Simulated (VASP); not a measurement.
**A VASP study of YTiO3 (r2SCAN): structure first, properties next**

What structure and properties does r2SCAN give YTiO3, and how near are they to the measured ones? The steps: full relaxation (r2SCAN), second relaxation, single point with fields (r2SCAN), bands along the symmetry lines (r2SCAN), total and projected DOS (r2SCAN), independent-particle dielectric function (r2SCAN) and bands along the symmetry lines (TB-mBJ). The start is a cell from a database of measured crystal structures.

Calculated with VASP 6.6.1; r2SCAN, no spin polarisation; plane waves and PAW (Y_sv, Ti_sv, O), in the first sound run; inputs show where later runs differ.

**Measured values to reproduce.**

For YTiO3, orthorhombic perovskite (GdFeO3-type) (single crystal, ferromagnetic phase, 20 K), “Spin resolved electron density study of YTiO3 in its ferromagnetic phase: signature of orbital ordering” (2019, pmc:6760435) gives, by synchrotron single-crystal X-ray diffraction: lattice constant a (a, Pnma setting) 5.69 ± 0.0001 Å; lattice constant b (b, Pnma setting) 7.583 ± 0.002 Å; lattice constant c (c, Pnma setting) 5.318 ± 0.001 Å.

## Step 1: Set-up

Before any relaxation, the start is as follows. Symmetry: Pnma, No. 62, orthorhombic system. The conventional cell has a = 5.690 Å, b = 7.613 Å, c = 5.338 Å, α = 90.00°, β = 90.00°, γ = 90.00°. Nearest to Y lie 8 O at 2.24 to 2.69 Å. Nearest to Ti lie 6 O at 2.02 to 2.08 Å. O has 2 Ti at 2.02 Å and 2 Y at 2.24 to 2.31 Å nearest. Nearest to O lie 2 Ti at 2.03 to 2.08 Å and 3 Y at 2.28 to 2.69 Å. Farther neighbours and most contacts between anions are not listed.

## Step 2: Full relaxation (r2SCAN)

The start need not lie at this functional's minimum. ISIF = 3 frees volume, shape and positions, and EDIFFG sets the threshold on forces and stress at which the search stops. r2SCAN adds the kinetic-energy density, costs more than a GGA and is run with LASPH.

Contents of INCAR:

```
SYSTEM = YTiO3
PREC = Accurate
ENCUT = 520
EDIFF = 1E-06
NELM = 100
ISMEAR = 0
SIGMA = 0.05
LREAL = .FALSE.
ALGO = Normal
METAGGA = R2SCAN
LASPH = .TRUE.
NBANDS = 102
LORBIT = 11
LWAVE = .FALSE.
LCHARG = .FALSE.
KPAR = 4
NCORE = 2
IBRION = 2
NSW = 60
ISIF = 3
EDIFFG = -0.01
```

Contents of POSCAR:

```
YTiO3
1.0
    5.6901000000      0.0000000000      0.0000000000
    0.0000000000      7.6130000000      0.0000000000
    0.0000000000      0.0000000000      5.3381000000
Y Ti O
4 4 12
Direct
    0.0733900000      0.2500000000      0.9789500000
    0.4266100000      0.7500000000      0.4789500000
    0.5733900000      0.2500000000      0.5210500000
    0.9266100000      0.7500000000      0.0210500000
    0.5000000000      0.0000000000      0.0000000000
    0.0000000000      0.0000000000      0.5000000000
    0.0000000000      0.5000000000      0.5000000000
    0.5000000000      0.5000000000      0.0000000000
    0.4573600000      0.2500000000      0.1209000000
    0.0426400000      0.7500000000      0.6209000000
    0.9573600000      0.2500000000      0.3791000000
    0.5426400000      0.7500000000      0.8791000000
    0.3094200000      0.0582400000      0.6903100000
    0.1905800000      0.9417600000      0.1903100000
    0.8094200000      0.4417600000      0.8096900000
    0.6905800000      0.5582400000      0.3096900000
    0.6905800000      0.9417600000      0.3096900000
    0.8094200000      0.0582400000      0.8096900000
    0.1905800000      0.5582400000      0.1903100000
    0.3094200000      0.4417600000      0.6903100000
```

Contents of KPOINTS:

```
Automatic mesh
0
Gamma
4 3 4
0 0 0
```

The projector-augmented-wave data sets are Y_sv, Ti_sv and O (PBE family, release 64).

Launch:

```bash
$ mpirun -np 8 vasp_std
```

What it wrote:

```text
[banner, memory and clock lines left out]
running    8 mpi-ranks, on    1 nodes
 distrk:  each k-point on    2 cores,    4 groups
 distr:  one band on    2 cores,    1 groups

 POSCAR found type information on POSCAR Y TiO
 POSCAR found :  3 types and      20 ions
|                                                                             |
|               ----> ADVICE to this user running VASP <----                  |
|                                                                             |
|     You have a (more or less) 'large supercell' and for larger cells it     |
|     might be more efficient to use real-space projection operators.         |
|     Therefore, try LREAL= Auto in the INCAR file.                           |
|     Mind: For very accurate calculation, you might also keep the            |
|     reciprocal projection scheme (i.e. LREAL=.FALSE.).                      |
|                                                                             |

|                                                                             |
|               ----> ADVICE to this user running VASP <----                  |
|                                                                             |
|     You enforced a specific xc type in the INCAR file but a different       |
|     [... a line on the potential file left out ...]
|     I HOPE YOU KNOW WHAT YOU ARE DOING!                                     |
|                                                                             |

 LDA part: xc-table for (None), standard interpolation
 POSCAR, INCAR and KPOINTS ok, starting setup
 FFT: planning ... GRIDC
 FFT: planning ... GRID_SOFT
 FFT: planning ... GRID
 WAVECAR not read
 entering main loop
       N       E                     dE             d eps       ncg     rms          rms(c)
DAV:   1     0.208250838242E+04    0.20825E+04   -0.82781E+04  3712   0.185E+03
DAV:   2     0.582439940813E+02   -0.20243E+04   -0.19119E+04  3744   0.559E+02
DAV:   3    -0.325825438970E+03   -0.38407E+03   -0.37480E+03  4400   0.220E+02
DAV:   4    -0.359313540933E+03   -0.33488E+02   -0.33163E+02  5624   0.648E+01
DAV:   5    -0.361802366429E+03   -0.24888E+01   -0.24547E+01  6176   0.138E+01    0.725E+01
DAV:   6    -0.272367174434E+03    0.89435E+02   -0.18437E+02  5192   0.698E+01    0.489E+01
DAV:   7    -0.274389355077E+03   -0.20222E+01   -0.35343E+01  4882   0.224E+01    0.377E+01
DAV:   8    -0.274706426003E+03   -0.31707E+00   -0.38312E+00  5200   0.800E+00    0.300E+00
DAV:   9    -0.274720585110E+03   -0.14159E-01   -0.37846E-01  5298   0.202E+00    0.166E+00
DAV:  10    -0.274721983208E+03   -0.13981E-02   -0.48174E-02  5408   0.987E-01    0.574E-01
DAV:  11    -0.274722598665E+03   -0.61546E-03   -0.15068E-02  4452   0.417E-01    0.236E-01
DAV:  12    -0.274722708006E+03   -0.10934E-03   -0.22334E-03  5224   0.215E-01    0.803E-02
DAV:  13    -0.274722763750E+03   -0.55744E-04   -0.25950E-04  5440   0.659E-02    0.295E-02
DAV:  14    -0.274722777959E+03   -0.14209E-04   -0.36382E-05  5128   0.227E-02    0.115E-02
DAV:  15    -0.274722782176E+03   -0.42168E-05   -0.93871E-06  4368   0.125E-02    0.106E-02
DAV:  16    -0.274722781313E+03    0.86271E-06   -0.20308E-06  3016   0.682E-03
   1 F= -.27472278E+03 E0= -.27471155E+03  d E =-.274723E+03
 curvature:   0.00 expect dE= 0.000E+00 dE for cont linesearch  0.000E+00
 trial: gam= 0.00000 g(F)=  0.112E+00 g(S)=  0.539E-01 ort = 0.000E+00 (trialstep = 0.100E+01)
 search vector abs. value=  0.166E+00
 bond charge predicted
       N       E                     dE             d eps       ncg     rms          rms(c)
DAV:   1    -0.275135080320E+03   -0.41230E+00   -0.41016E+01  3992   0.266E+01    0.551E+00
DAV:   2    -0.274872963692E+03    0.26212E+00   -0.19083E+00  4762   0.552E+00    0.255E+00
DAV:   3    -0.274804223698E+03    0.68740E-01   -0.26697E-01  4642   0.205E+00    0.870E-01
DAV:   4    -0.274805260057E+03   -0.10364E-02   -0.65980E-02  5384   0.730E-01    0.910E-01
DAV:   5    -0.274809656197E+03   -0.43961E-02   -0.10387E-02  5146   0.303E-01    0.283E-01
DAV:   6    -0.274810414051E+03   -0.75785E-03   -0.63754E-03  5680   0.282E-01    0.114E-01
DAV:   7    -0.274810654586E+03   -0.24054E-03   -0.76761E-04  5616   0.744E-02    0.562E-02
DAV:   8    -0.274810676663E+03   -0.22077E-04   -0.84416E-05  5208   0.281E-02    0.241E-02
DAV:   9    -0.274810691348E+03   -0.14685E-04   -0.24102E-05  4208   0.147E-02    0.649E-03
DAV:  10    -0.274810691922E+03   -0.57450E-06   -0.32980E-06  3608   0.589E-03
   2 F= -.27481069E+03 E0= -.27480001E+03  d E =-.879106E-01
[... from here on, the cycles between the ionic steps are left out ...]
   3 F= -.27481087E+03 E0= -.27480020E+03  d E =-.880904E-01
   4 F= -.27484712E+03 E0= -.27483635E+03  d E =-.362530E-01
   5 F= -.27484780E+03 E0= -.27483700E+03  d E =-.369319E-01
   6 F= -.27485630E+03 E0= -.27484552E+03  d E =-.850127E-02
   7 F= -.27485843E+03 E0= -.27484789E+03  d E =-.106311E-01
   8 F= -.27486054E+03 E0= -.27485049E+03  d E =-.210716E-02
   9 F= -.27486070E+03 E0= -.27485084E+03  d E =-.226303E-02
  10 F= -.27486110E+03 E0= -.27485143E+03  d E =-.400726E-03
  11 F= -.27486130E+03 E0= -.27485156E+03  d E =-.606937E-03
  12 F= -.27486170E+03 E0= -.27485197E+03  d E =-.392877E-03
 trial-energy change:   -0.000393  1 .order   -0.000401   -0.000588   -0.000215
 step:   2.0348(harm=  1.8318)  dis= 0.00364  next Energy=  -274.861775 (dE=-0.470E-03)
 bond charge predicted
       N       E                     dE             d eps       ncg     rms          rms(c)
DAV:   1    -0.274861637185E+03    0.59774E-04   -0.84894E-02  3672   0.125E+00    0.178E-01
DAV:   2    -0.274861800455E+03   -0.16327E-03   -0.45668E-03  4242   0.255E-01    0.117E-01
DAV:   3    -0.274861758753E+03    0.41702E-04   -0.33638E-04  5322   0.622E-02    0.501E-02
DAV:   4    -0.274861752090E+03    0.66626E-05   -0.53627E-05  5140   0.276E-02    0.196E-02
DAV:   5    -0.274861754302E+03   -0.22124E-05   -0.65694E-06  4456   0.101E-02    0.812E-03
DAV:   6    -0.274861755542E+03   -0.12398E-05   -0.93930E-07  2544   0.515E-03    0.205E-03
DAV:   7    -0.274861755874E+03   -0.33203E-06   -0.45883E-07  2368   0.313E-03
  13 F= -.27486176E+03 E0= -.27485205E+03  d E =-.451253E-03
 curvature:  -1.24 expect dE=-0.159E-03 dE for cont linesearch -0.527E-05
 trial: gam= 0.36032 g(F)=  0.346E-04 g(S)=  0.933E-04 ort =-0.566E-04 (trialstep = 0.134E+01)
 search vector abs. value=  0.185E-03
 reached required accuracy - stopping structural energy minimisation
```

Wall time 34 min (8 MPI ranks of AMD EPYC 7R43, shared host); peak memory 2.7 GiB.

Lines that name or quote the potential files are left out of all logs, and their timing lines are given in words.

OUTCAR, selected parts (step 2):

```text
ion  position               nearest neighbor table
   1  0.073  0.250  0.979-  11 2.24  15 2.28  18 2.28   9 2.31  13 2.51  20 2.51  19 2.69  14 2.69
                             5 3.09   8 3.09   7 3.21   6 3.21   6 3.40   7 3.40   3 3.75   3 3.75
   2  0.427  0.750  0.479-  12 2.24  16 2.28  17 2.28  10 2.31  14 2.51  19 2.51  13 2.69  20 2.69
                             6 3.09   7 3.09   5 3.21   8 3.21   5 3.40   8 3.40   4 3.75   4 3.75
   3  0.573  0.250  0.521-   9 2.24  13 2.28  20 2.28  11 2.31  18 2.51  15 2.51  16 2.69  17 2.69
                             6 3.09   7 3.09   5 3.21   8 3.21   5 3.40   8 3.40   1 3.75   1 3.75
   4  0.927  0.750  0.021-  10 2.24  14 2.28  19 2.28  12 2.31  17 2.51  16 2.51  18 2.69  15 2.69
                             5 3.09   8 3.09   7 3.21   6 3.21   6 3.40   7 3.40   2 3.75   2 3.75
   5  0.500  0.000  0.000-   9 2.02  12 2.02  13 2.03  17 2.03  14 2.08  18 2.08   1 3.09   4 3.09
                             3 3.21   2 3.21   3 3.40   2 3.40
   6  0.000  0.000  0.500-  10 2.02  11 2.02  14 2.03  18 2.03  17 2.08  13 2.08   2 3.09   3 3.09
                             1 3.21   4 3.21   4 3.40   1 3.40
   7  0.000  0.500  0.500-  10 2.02  11 2.02  15 2.03  19 2.03  16 2.08  20 2.08   2 3.09   3 3.09
                             1 3.21   4 3.21   4 3.40   1 3.40
   8  0.500  0.500  0.000-   9 2.02  12 2.02  16 2.03  20 2.03  19 2.08  15 2.08   1 3.09   4 3.09
                             3 3.21   2 3.21   3 3.40   2 3.40
   9  0.457  0.250  0.121-   5 2.02   8 2.02   3 2.24   1 2.31
  10  0.043  0.750  0.621-   6 2.02   7 2.02   4 2.24   2 2.31
  11  0.957  0.250  0.379-   6 2.02   7 2.02   1 2.24   3 2.31
  12  0.543  0.750  0.879-   5 2.02   8 2.02   2 2.24   4 2.31
  13  0.309  0.058  0.690-   5 2.03   6 2.08   3 2.28   1 2.51   2 2.69
  14  0.191  0.942  0.190-   6 2.03   5 2.08   4 2.28   2 2.51   1 2.69
  15  0.809  0.442  0.810-   7 2.03   8 2.08   1 2.28   3 2.51   4 2.69
  16  0.691  0.558  0.310-   8 2.03   7 2.08   2 2.28   4 2.51   3 2.69
  17  0.691  0.942  0.310-   5 2.03   6 2.08   2 2.28   4 2.51   3 2.69
  18  0.809  0.058  0.810-   6 2.03   5 2.08   1 2.28   3 2.51   4 2.69
  19  0.191  0.558  0.190-   7 2.03   8 2.08   4 2.28   2 2.51   1 2.69
  20  0.309  0.442  0.690-   8 2.03   7 2.08   3 2.28   1 2.51   2 2.69

  LATTYP: Found a simple orthorhombic cell.
 ALAT       =     5.3381000000
 B/A-ratio  =     1.0659410652
 C/A-ratio  =     1.4261628669

 Subroutine GETGRP returns: Found  8 space group operations
 (whereof  2 operations were pure point group operations)

The static configuration has the point symmetry S_2 .
 The point group associated with its full space group is D_2h.

 Found     18 irreducible k-points:

   k-points           NKPTS =     18   k-points in BZ     NKDIM =     18   number of bands    NBANDS=    102

   dimension x,y,z NGX =    42 NGY =   60 NGZ =   40
   dimension x,y,z NGXF=    84 NGYF=  120 NGZF=   80

   ENCUT  =  520.0 eV  38.22 Ry    6.18 a.u.  10.58 14.16  9.93*2*pi/ulx,y,z

   NELECT =     164.0000    total number of electrons

 k-points in reciprocal lattice and weights: Automatic mesh
   0.00000000  0.00000000  0.00000000       0.021
   0.25000000  0.00000000  0.00000000       0.042
   0.50000000  0.00000000  0.00000000       0.021
   0.00000000  0.33333333  0.00000000       0.042
   0.25000000  0.33333333  0.00000000       0.083
   0.50000000  0.33333333  0.00000000       0.042
   0.00000000  0.00000000  0.25000000       0.042
   0.25000000  0.00000000  0.25000000       0.083
   0.50000000  0.00000000  0.25000000       0.042
[...]
0.25000000  0.33333333  0.50000000       0.083
   0.50000000  0.33333333  0.50000000       0.042

 average (electrostatic) potential at core
       1 -38.0818       2 -38.0818       3 -38.0818       4 -38.0818       5 -78.9759
       6 -78.9759       7 -78.9759       8 -78.9759       9 -72.9052      10 -72.9052
      11 -72.9052      12 -72.9052      13 -72.8066      14 -72.8066      15 -72.8066
      16 -72.8066      17 -72.8066      18 -72.8066      19 -72.8066      20 -72.8066

 E-fermi :   8.1806

 k-point     1 :       0.0000    0.0000    0.0000
  band No.  band energies     occupation
    ...
     80       3.6394      2.00000
     81       7.5633      2.00000
     82       7.7418      2.00000
     83       7.7679      2.00000
     84       8.1388      1.76227
     85       8.3519      0.00000
     86       8.7351      0.00000
     87       8.8875      0.00000
     88       9.0565      0.00000
     89       9.0777      0.00000
    ...

 k-point     2 :       0.2500    0.0000    0.0000
  band No.  band energies     occupation
    ...
     79       3.3433      2.00000
     80       3.5224      2.00000
     81       7.7856      2.00000
     82       7.9744      2.00000
     83       8.0823      1.99453
     84       8.3650      0.00000
     85       8.4555      0.00000
     86       8.6067      0.00000
     87       8.9178      0.00000
     88       8.9265      0.00000
    ...

 k-point     3 :       0.5000    0.0000    0.0000
  band No.  band energies     occupation
    ...
     78       3.1779      2.00000
     79       3.3197      2.00000
     80       3.3197      2.00000
     81       8.1680      1.27670
     82       8.1680      1.27670
     83       8.4628      0.00000
     84       8.4628      0.00000
     85       8.5118      0.00000
     86       8.5118      0.00000
     87       8.9313      0.00000
    ...

  Total        0.1389251     -0.1137869      0.0803269      0.0000000      0.0000000      0.0000000
  in kB        0.9723617     -0.7964152      0.5622224      0.0000000      0.0000000      0.0000000
  external PRESSURE =       0.2460563 kB  Pullay stress =       0.0000000 kB

  energy-cutoff  :      520.00
  volume of cell :      228.91
      direct lattice vectors                 reciprocal lattice vectors
     5.633721476  0.000000000  0.000000000     0.177502563  0.000000000  0.000000000
     0.000000000  7.643451706  0.000000000     0.000000000  0.130830944  0.000000000
    -0.000000000  0.000000000  5.315920464    -0.000000000  0.000000000  0.188114176

 POSITION                                       TOTAL-FORCE (eV/Angst)
 -----------------------------------------------------------------------------------
      0.41133      1.91086      5.21765        -0.006336      0.000000      0.006463
      2.40553      5.73259      2.55969         0.006336      0.000000      0.006463
      3.22819      1.91086      2.75623        -0.006336      0.000000     -0.006463
      5.22240      5.73259      0.09827         0.006336      0.000000     -0.006463
      2.81686      0.00000      0.00000         0.000000      0.000000      0.000000
     -0.00000      0.00000      2.65796         0.000000      0.000000      0.000000
     -0.00000      3.82173      2.65796         0.000000      0.000000      0.000000
      2.81686      3.82173      0.00000         0.000000      0.000000      0.000000
      2.60674      1.91086      0.59012        -0.001871      0.000000     -0.006695
      0.21012      5.73259      3.24808         0.001871      0.000000     -0.006695
      5.42360      1.91086      2.06784        -0.001871      0.000000      0.006695
      3.02698      5.73259      4.72580         0.001871      0.000000      0.006695
      1.70350      0.43402      3.66689         0.003459      0.001774     -0.003057
      1.11336      7.20943      1.00893        -0.003459     -0.001774     -0.003057
      4.52036      3.38770      4.30699         0.003459     -0.001774      0.003057
      3.93022      4.25575      1.64903        -0.003459      0.001774      0.003057
      3.93022      7.20943      1.64903        -0.003459     -0.001774      0.003057
      4.52036      0.43402      4.30699         0.003459      0.001774      0.003057
      1.11336      4.25575      1.00893        -0.003459      0.001774     -0.003057
      1.70350      3.38770      3.66689         0.003459     -0.001774     -0.003057
 -----------------------------------------------------------------------------------
    total drift:                                0.000000      0.000000     -0.000000

  FREE ENERGIE OF THE ION-ELECTRON SYSTEM (eV)
  ---------------------------------------------------
  free  energy   TOTEN  =      -274.8617558742 eV

  energy  without entropy=     -274.8423348226  energy(sigma->0) =     -274.85204535

 reached required accuracy - stopping structural energy minimisation

 total charge
# of ion       s       p       d       f       tot
--------------------------------------------------
    1        2.153   6.418   0.926   0.132   9.629
    2        2.153   6.418   0.926   0.132   9.629
    3        2.153   6.418   0.926   0.132   9.629
    4        2.153   6.418   0.926   0.132   9.629
    5        2.183   6.229   1.858   0.000  10.270
    6        2.183   6.229   1.858   0.000  10.270
    7        2.183   6.229   1.858   0.000  10.270
    8        2.183   6.229   1.858   0.000  10.270
    9        1.566   3.551   0.000   0.000   5.117
   10        1.566   3.551   0.000   0.000   5.117
   11        1.566   3.551   0.000   0.000   5.117
   12        1.566   3.551   0.000   0.000   5.117
   13        1.561   3.526   0.000   0.000   5.087
   14        1.561   3.526   0.000   0.000   5.087
   15        1.561   3.526   0.000   0.000   5.087
   16        1.561   3.526   0.000   0.000   5.087
   17        1.561   3.526   0.000   0.000   5.087
   18        1.561   3.526   0.000   0.000   5.087
   19        1.561   3.526   0.000   0.000   5.087
   20        1.561   3.526   0.000   0.000   5.087
--------------------------------------------------
tot         36.097  92.996  11.138   0.528 140.760

[... 3 further parts left out ...]
```

CONTCAR:

```
YTiO3
   1.00000000000000
     5.6337214756720337    0.0000000000000000    0.0000000000000000
     0.0000000000000000    7.6434517059621268    0.0000000000000000
    -0.0000000000000000    0.0000000000000000    5.3159204642153455
  Y               Ti              O
     4     4    12
Direct
     0.0730113874049179    0.2500000000000000    0.9815133684873564
     0.4269886125950821    0.7500000000000000    0.4815133684873564
     0.5730113874049179    0.2500000000000000    0.5184866315126436
     0.9269886125950821    0.7500000000000000    0.0184866315126437
     0.5000000000000000    0.0000000000000000    0.0000000000000000
     0.0000000000000000    0.0000000000000000    0.5000000000000000
     0.0000000000000000    0.5000000000000000    0.5000000000000000
     0.5000000000000000    0.5000000000000000    0.0000000000000000
     0.4627034901189685    0.2500000000000000    0.1110101128599304
     0.0372965098810315    0.7500000000000000    0.6110101128599305
     0.9627034901189684    0.2500000000000000    0.3889898871400696
     0.5372965098810316    0.7500000000000000    0.8889898871400695
     0.3023760713480014    0.0567837954225777    0.6897935738205491
     0.1976239286519987    0.9432162045774223    0.1897935738205491
     0.8023760713480014    0.4432162045774223    0.8102064261794509
     0.6976239286519986    0.5567837954225777    0.3102064261794509
     0.6976239286519986    0.9432162045774223    0.3102064261794509
     0.8023760713480014    0.0567837954225777    0.8102064261794509
     0.1976239286519987    0.5567837954225777    0.1897935738205491
     0.3023760713480014    0.4432162045774223    0.6897935738205491
```

This run has no spin polarisation, although Ti can carry a moment. The k-mesh is coarse for a metal. The PAW data sets were made with PBE, which is usual practice but a small mismatch for other functionals. The run keeps the 8 symmetry operations of its start, so it cannot find a distortion of lower symmetry.

[end of part 1 of 6]

[Lines on the potential files, build, host, timing and source positions are cut from VASP's logs without a mark.]

[Logs are printed without paths, hosts, clocks, repeated set-up lines and the standing remarks that a program may print on its own settings, such as how far it seeks lower states.]

[Hosts, paths, dates, database ids (printed as entryN), source tags and the programs' standing remarks are cut or masked in the printed files.]

[In band tables of VASP the shares of atoms and orbitals are scaled to a sum of 1 inside the atoms' spheres.]
